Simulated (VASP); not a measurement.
# Quasiparticle energies of BN in VASP, part 2 of 8

Aim: the quasiparticle gap of BN, and what it costs to get it. The cell has space group Fmm2, a computed entry that need not be the common form of this compound. The start is a computed cell from the Materials Project.

VASP 6.6.1, plane waves and PAW; the level of theory is named at each step.

So far, gap on the k-mesh (eV): step 3 (empty bands, functional LDA) 3.65.

## (4) evGW0

This step: evGW0 on LDA; plane waves and PAW (N_GW, B_GW) (VASP 6.6.1).

The lowest NBANDSGW levels in G are updated for four passes while W stays fixed, so the result depends less on the starting levels.

File INCAR:

```
SYSTEM = BN
PREC = Accurate
ENCUT = 450
ISMEAR = 0
SIGMA = 0.01
LREAL = .FALSE.
GGA = CA
NBANDS = 104
ALGO = EVGW0
NELMGW = 4
ENCUTGW = 180
NOMEGA = 48
PRECFOCK = Fast
NBANDSGW = 12
LWAVE = .FALSE.
LCHARG = .FALSE.
```

File POSCAR:

```
BN
1.0
    0.0000000000      3.4953158300      2.1660912400
    1.2516321000      0.0000000000      2.1660912400
    1.2516321000      3.4953158300      0.0000000000
N B
1 1
Direct
    0.6666513400      0.6666513400      0.3333486600
    0.0000486500      0.0000486500      0.9999513500
```

File KPOINTS:

```
Automatic mesh
0
Gamma
6 6 6
0 0 0
```

PAW data sets: N_GW and B_GW (LDA family, release 64).

On the command line:

```bash
> mpirun -np 4 vasp_std
```

The log of the run:

```text
[banner, memory and clock lines left out]
running    4 mpi-ranks, on    1 nodes
 distrk:  each k-point on    4 cores,    1 groups
 distr:  one band on    1 cores,    4 groups

 POSCAR found type information on POSCAR N B
 POSCAR found :  2 types and       2 ions
|                                                                             |
|           W    W    AA    RRRRR   N    N  II  N    N   GGGG   !!!           |
|           W    W   A  A   R    R  NN   N  II  NN   N  G    G  !!!           |
|           W    W  A    A  R    R  N N  N  II  N N  N  G       !!!           |
|           W WW W  AAAAAA  RRRRR   N  N N  II  N  N N  G  GGG   !            |
|           WW  WW  A    A  R   R   N   NN  II  N   NN  G    G                |
|           W    W  A    A  R    R  N    N  II  N    N   GGGG   !!!           |
|                                                                             |
|     The default for ENCUTGWSOFT is different in this version of VASP.       |
|     please manually set ENCUTGWSOFT =180 in the INCAR file.                 |
|                                                                             |

 LDA part: xc-table for (Slater(with rela. corr.)+CA(PZ))
 , standard interpolation
 found WAVECAR, reading the header
 POSCAR, INCAR and KPOINTS ok, starting setup
 FFT: planning ... GRIDC
 FFT: planning ... GRID_SOFT
 FFT: planning ... GRID
 reading WAVECAR
 the WAVECAR file was read successfully
 initial charge from wavefunction
 available memory per node:     93.56 GB, setting MAXMEM to     95802

 The Fermi energy was updated, please check that it is located mid-gap
 values below the HOMO (VB) or above the LUMO (CB) will cause erroneous energies
 E-fermi :   3.7197

 calculate exact exchange contribution
 the WAVEDER file was read successfully
energies w=
    0.000    0.000    0.935    0.000    1.867    0.000    2.791    0.000
    3.704    0.000    4.605    0.000    5.491    0.000    6.361    0.000
    7.214    0.000    8.052    0.000    8.875    0.000    9.685    0.000
   10.483    0.000   11.272    0.000   12.053    0.000   12.830    0.000
   13.606    0.000   14.383    0.000   15.165    0.000   15.956    0.000
   16.760    0.000   17.581    0.000   18.423    0.000   19.293    0.000
   20.196    0.000   21.139    0.000   22.130    0.000   23.179    0.000
   24.297    0.000   25.496    0.000   26.794    0.000   28.208    0.000
   29.765    0.000   31.493    0.000   33.434    0.000   35.637    0.000
   38.168    0.000   41.118    0.000   44.610    0.000   48.820    0.000
   54.004    0.000   60.551    0.000   69.086    0.000   80.671    0.000
   97.274    0.000  122.994    0.000  168.027    0.000  266.704    0.000
 responsefunction array rank=     112
 LDA part: xc-table for (Slater(with rela. corr.)+CA(PZ))
 , standard interpolation

 min. memory requirement per mpi rank    196.6 MB, per node    786.4 MB

 allocating  12 responsefunctions rank=   112
 shmem allocating  48 responsefunctions rank=   112
 response function shared by NCSHMEM nodes    1
 Doing           12  frequencies on each core in blocks of           48
NQ=   1    0.0000    0.0000    0.0000,
|.........|.........|.........|.........|.........|.........|.........|.........
 performed        287000 updates of chi_q(r,r)
 total number of BLAS operations         27.34 Gflops
NQ=   2    0.1667    0.0000   -0.0000,
|.........|.........|.........|.........|.........|.........|.........|.........
 performed        998000 updates of chi_q(r,r)
 total number of BLAS operations         87.76 Gflops
NQ=   3    0.3333    0.0000    0.0000,
|.........|.........|.........|.........|.........|.........|.........|.........
 performed       1709000 updates of chi_q(r,r)
 total number of BLAS operations        148.18 Gflops
NQ=   4    0.5000    0.0000    0.0000,
|.........|.........|.........|.........|.........|.........|.........|.........
 performed       2201000 updates of chi_q(r,r)
 total number of BLAS operations        190.78 Gflops
NQ=   5    0.1667    0.1667    0.0000,
|.........|.........|.........|.........|.........|.........|.........|.........
 performed       2561000 updates of chi_q(r,r)
 total number of BLAS operations        221.33 Gflops
NQ=   6    0.3333    0.1667    0.0000,
|.........|.........|.........|.........|.........|.........|.........|.........
 performed       3272000 updates of chi_q(r,r)
 total number of BLAS operations        282.94 Gflops
NQ=   7    0.5000    0.1667    0.0000,
|.........|.........|.........|.........|.........|.........|.........|.........
 performed       3983000 updates of chi_q(r,r)
 total number of BLAS operations        342.19 Gflops
NQ=   8   -0.3333    0.1667    0.0000,
|.........|.........|.........|.........|.........|.........|.........|.........
 performed       4694000 updates of chi_q(r,r)
 total number of BLAS operations        402.62 Gflops
NQ=   9   -0.1667    0.1667    0.0000,
|.........|.........|.........|.........|.........|.........|.........|.........
 performed       5216000 updates of chi_q(r,r)
 total number of BLAS operations        445.24 Gflops
NQ=  10    0.3333    0.3333    0.0000,
|.........|.........|.........|.........|.........|.........|.........|.........
 performed       5576000 updates of chi_q(r,r)
 total number of BLAS operations        476.99 Gflops
NQ=  11    0.5000    0.3333    0.0000,
|.........|.........|.........|.........|.........|.........|.........|.........
 performed       6287000 updates of chi_q(r,r)
 total number of BLAS operations        536.24 Gflops
NQ=  12   -0.3333    0.3333    0.0000,
|.........|.........|.........|.........|.........|.........|.........|.........
 performed       6809000 updates of chi_q(r,r)
 total number of BLAS operations        582.30 Gflops
NQ=  13    0.5000    0.5000    0.0000,
|.........|.........|.........|.........|.........|.........|.........|.........
 performed       7096000 updates of chi_q(r,r)
 total number of BLAS operations        607.19 Gflops
NQ=  14    0.1667    0.0000    0.1667,
|.........|.........|.........|.........|.........|.........|.........|.........
 performed       7488000 updates of chi_q(r,r)
 total number of BLAS operations        640.50 Gflops
NQ=  15    0.3333   -0.0000    0.1667,
|.........|.........|.........|.........|.........|.........|.........|.........
 performed       8199000 updates of chi_q(r,r)
 total number of BLAS operations        704.49 Gflops
NQ=  16    0.5000    0.0000    0.1667,
|.........|.........|.........|.........|.........|.........|.........|.........
 performed       8910000 updates of chi_q(r,r)
 total number of BLAS operations        767.29 Gflops
NQ=  17   -0.3333    0.0000    0.1667,
[...]
total number of BLAS operations        476.99 Gflops
NQ=  11    0.5000    0.3333    0.0000,
|.........|.........|.........|.........|.........|.........|.........|.........
 performed       6287000 updates of chi_q(r,r)
 total number of BLAS operations        536.24 Gflops
NQ=  12   -0.3333    0.3333    0.0000,
|.........|.........|.........|.........|.........|.........|.........|.........
 performed       6809000 updates of chi_q(r,r)
 total number of BLAS operations        582.30 Gflops
NQ=  13    0.5000    0.5000    0.0000,
|.........|.........|.........|.........|.........|.........|.........|.........
 performed       7096000 updates of chi_q(r,r)
 total number of BLAS operations        607.19 Gflops
NQ=  14    0.1667    0.0000    0.1667,
|.........|.........|.........|.........|.........|.........|.........|.........
 performed       7488000 updates of chi_q(r,r)
 total number of BLAS operations        640.50 Gflops
NQ=  15    0.3333   -0.0000    0.1667,
|.........|.........|.........|.........|.........|.........|.........|.........
 performed       8199000 updates of chi_q(r,r)
 total number of BLAS operations        704.49 Gflops
NQ=  16    0.5000    0.0000    0.1667,
|.........|.........|.........|.........|.........|.........|.........|.........
 performed       8910000 updates of chi_q(r,r)
 total number of BLAS operations        767.29 Gflops
NQ=  17   -0.3333    0.0000    0.1667,
|.........|.........|.........|.........|.........|.........|.........|.........
 performed       9621000 updates of chi_q(r,r)
 total number of BLAS operations        832.49 Gflops
NQ=  18   -0.1667    0.0000    0.1667,
|.........|.........|.........|.........|.........|.........|.........|.........
 performed      10108000 updates of chi_q(r,r)
 total number of BLAS operations        876.30 Gflops
NQ=  19    0.0000    0.1667    0.1667,
|.........|.........|.........|.........|.........|.........|.........|.........
 performed      10490000 updates of chi_q(r,r)
 total number of BLAS operations        908.76 Gflops
NQ=  20    0.3333    0.1667    0.1667,
|.........|.........|.........|.........|.........|.........|.........|.........
 performed      11007000 updates of chi_q(r,r)
 total number of BLAS operations        952.66 Gflops
NQ=  21    0.5000    0.1667    0.1667,
|.........|.........|.........|.........|.........|.........|.........|.........
 performed      11718000 updates of chi_q(r,r)
 total number of BLAS operations       1014.26 Gflops
NQ=  22   -0.3333    0.1667    0.1667,
|.........|.........|.........|.........|.........|.........|.........|.........
 performed      12429000 updates of chi_q(r,r)
 total number of BLAS operations       1078.25 Gflops
NQ=  23   -0.1667    0.1667    0.1667,
|.........|.........|.........|.........|.........|.........|.........|.........
 performed      13140000 updates of chi_q(r,r)
 total number of BLAS operations       1138.68 Gflops
NQ=  24    0.5000    0.3333    0.1667,
|.........|.........|.........|.........|.........|.........|.........|.........
 performed      13657000 updates of chi_q(r,r)
 total number of BLAS operations       1181.73 Gflops
NQ=  25   -0.3333    0.3333    0.1667,
|.........|.........|.........|.........|.........|.........|.........|.........
 performed      14368000 updates of chi_q(r,r)
 total number of BLAS operations       1242.15 Gflops
NQ=  26   -0.1667    0.3333    0.1667,
|.........|.........|.........|.........|.........|.........|.........|.........
 performed      14890000 updates of chi_q(r,r)
 total number of BLAS operations       1290.88 Gflops
NQ=  27    0.3333    0.5000    0.1667,
|.........|.........|.........|.........|.........|.........|.........|.........
 performed      15377000 updates of chi_q(r,r)
 total number of BLAS operations       1330.65 Gflops
NQ=  28   -0.3333    0.5000    0.1667,
|.........|.........|.........|.........|.........|.........|.........|.........
 performed      15769000 updates of chi_q(r,r)
 total number of BLAS operations       1364.61 Gflops
NQ=  29    0.3333   -0.3333    0.1667,
|.........|.........|.........|.........|.........|.........|.........|.........
 performed      16480000 updates of chi_q(r,r)
 total number of BLAS operations       1428.60 Gflops
NQ=  30    0.5000   -0.3333    0.1667,
|.........|.........|.........|.........|.........|.........|.........|.........
 performed      16862000 updates of chi_q(r,r)
 total number of BLAS operations       1457.99 Gflops
NQ=  31    0.3333   -0.1667    0.1667,
|.........|.........|.........|.........|.........|.........|.........|.........
 performed      17384000 updates of chi_q(r,r)
 total number of BLAS operations       1503.18 Gflops
NQ=  32    0.3333    0.0000    0.3333,
|.........|.........|.........|.........|.........|.........|.........|.........
 performed      17776000 updates of chi_q(r,r)
 total number of BLAS operations       1537.13 Gflops
NQ=  33    0.5000   -0.0000    0.3333,
|.........|.........|.........|.........|.........|.........|.........|.........
 performed      18487000 updates of chi_q(r,r)
 total number of BLAS operations       1597.56 Gflops
NQ=  34   -0.3333    0.0000    0.3333,
|.........|.........|.........|.........|.........|.........|.........|.........
 performed      18974000 updates of chi_q(r,r)
 total number of BLAS operations       1638.92 Gflops
NQ=  35    0.5000    0.1667    0.3333,
|.........|.........|.........|.........|.........|.........|.........|.........
 performed      19491000 updates of chi_q(r,r)
 total number of BLAS operations       1684.54 Gflops
NQ=  36   -0.3333    0.1667    0.3333,
|.........|.........|.........|.........|.........|.........|.........|.........
 performed      20202000 updates of chi_q(r,r)
 total number of BLAS operations       1744.96 Gflops
NQ=  37   -0.1667    0.1667    0.3333,
|.........|.........|.........|.........|.........|.........|.........|.........
 performed      20689000 updates of chi_q(r,r)
 total number of BLAS operations       1788.76 Gflops
NQ=  38    0.0000    0.3333    0.3333,
|.........|.........|.........|.........|.........|.........|.........|.........
 performed      21071000 updates of chi_q(r,r)
 total number of BLAS operations       1821.22 Gflops
NQ=  39   -0.3333    0.3333    0.3333,
|.........|.........|.........|.........|.........|.........|.........|.........
 performed      21588000 updates of chi_q(r,r)
 total number of BLAS operations       1866.84 Gflops
NQ=  40   -0.1667    0.3333    0.3333,
|.........|.........|.........|.........|.........|.........|.........|.........
 performed      22299000 updates of chi_q(r,r)
 total number of BLAS operations       1932.05 Gflops
NQ=  41   -0.1667    0.5000    0.3333,
|.........|.........|.........|.........|.........|.........|.........|.........
 performed      22691000 updates of chi_q(r,r)
 total number of BLAS operations       1970.04 Gflops
NQ=  42    0.5000   -0.1667    0.3333,
|.........|.........|.........|.........|.........|.........|.........|.........
 performed      23073000 updates of chi_q(r,r)
 total number of BLAS operations       2003.13 Gflops
NQ=  43    0.5000    0.0000    0.5000,
|.........|.........|.........|.........|.........|.........|.........|.........
 performed      23360000 updates of chi_q(r,r)
 total number of BLAS operations       2028.02 Gflops
NQ=  44   -0.3333    0.1667    0.5000,
|.........|.........|.........|.........|.........|.........|.........|.........
 performed      23720000 updates of chi_q(r,r)
 total number of BLAS operations       2060.38 Gflops
NQ=  45   -0.1667    0.3333    0.5000,
|.........|.........|.........|.........|.........|.........|.........|.........
 performed      24080000 updates of chi_q(r,r)
 total number of BLAS operations       2091.53 Gflops
NQ=  46    0.0000    0.5000    0.5000,
|.........|.........|.........|.........|.........|.........|.........|.........
 performed      24367000 updates of chi_q(r,r)
 total number of BLAS operations       2117.38 Gflops
 resolving degeneracies of screened two electron integrals

 calculate QP shifts <psi_nk| G(iteration)W_0 |psi_nk>: iteration 4
 entering main loop
```

The job ended after 8.4 min (4 MPI ranks of Intel Xeon 6975P-C (Granite Rapids), shared host; peak memory 0.87 GiB; 33 min of CPU time).

## Rerun on a finer frequency grid

The frequency grid of the run of step 4 drew no warning, which doesn't mean that it is fine enough. The input set NOMEGA = 48 and nothing else about the grid, which reaches 267 eV with a spacing of 0.80 eV near 10 eV. A coarse grid also brings a wide broadening, because the default CSHIFT goes as OMEGAMAX/NOMEGA, and that shifts the quasiparticle levels.

The cure is more frequencies, with the end of the grid's dense part (OMEGAMAX) set by hand. CSHIFT is fixed as well, or the broadening would change with every grid. After a fresh ground state and empty bands, the GW step runs with these changes:

```diff
-NOMEGA = 48
+NOMEGA = 384
+MAXMEM = 1400
+OMEGAMAX = 30
+CSHIFT = 0.2
```

MAXMEM only caps each rank's memory. The series that tests it:

| run | NOMEGA | OMEGAMAX (eV) | CSHIFT (eV) | spacing near 10 eV (eV) | gap (eV) | wall time |
| --- | --- | --- | --- | --- | --- | --- |
| first run | 48 | default | default | 0.80 | 5.713 | 8.4 min |
| the same again | 48 | default | default | 0.80 | 5.712 | 8.5 min |
| test | 192 | 30 | 0.4 | 0.30 | 5.700 | 10 min |
| test | 192 | 30 | 0.2 | 0.30 | 5.682 | 10 min |
| rerun | 384 | 30 | 0.2 | 0.15 | 5.683 | 11 min |

Doubling the grid from 192 to 384 points moves the gap by 1 meV. Halving the broadening from 0.4 to 0.2 eV moves it by 18 meV. So the frequency integration is now good to about 0.02 eV. The first run was on 4 MPI ranks of Intel Xeon 6975P-C (Granite Rapids), shared host. The new runs used another build of VASP 6.6.1, on 8 MPI ranks of AMD EPYC (Zen 3) in a virtual machine, shared host.

The quasiparticle gap on this mesh is 5.68 eV, not 5.71 eV: the first grid put it 0.03 eV too high. The GW correction to the starting gap is +2.03 eV in place of +2.06 eV. The smallest direct gap goes from 6.67 to 6.64 eV. Any other number above that rests on the quasiparticle levels is still that of the coarse grid. The reruns keep the bands, response cutoff and k mesh of the first, so they say nothing about convergence in those.

(Continued in part 3 of 8.)

[Lines on the potential files, build, host, timing and source positions are cut from VASP's logs without a mark.]

[Logs are printed without paths, hosts, clocks, repeated set-up lines and the standing remarks that a program may print on its own settings, such as how far it seeks lower states.]

[Hosts, paths, dates, database ids (printed as entryN), source tags and the programs' standing remarks are cut or masked in the printed files.]

[Pressures printed for these runs are not shown converged in the cutoff: they can be off by several GPa and have the wrong sign.]

[In band tables of VASP the shares of atoms and orbitals are scaled to a sum of 1 inside the atoms' spheres.]
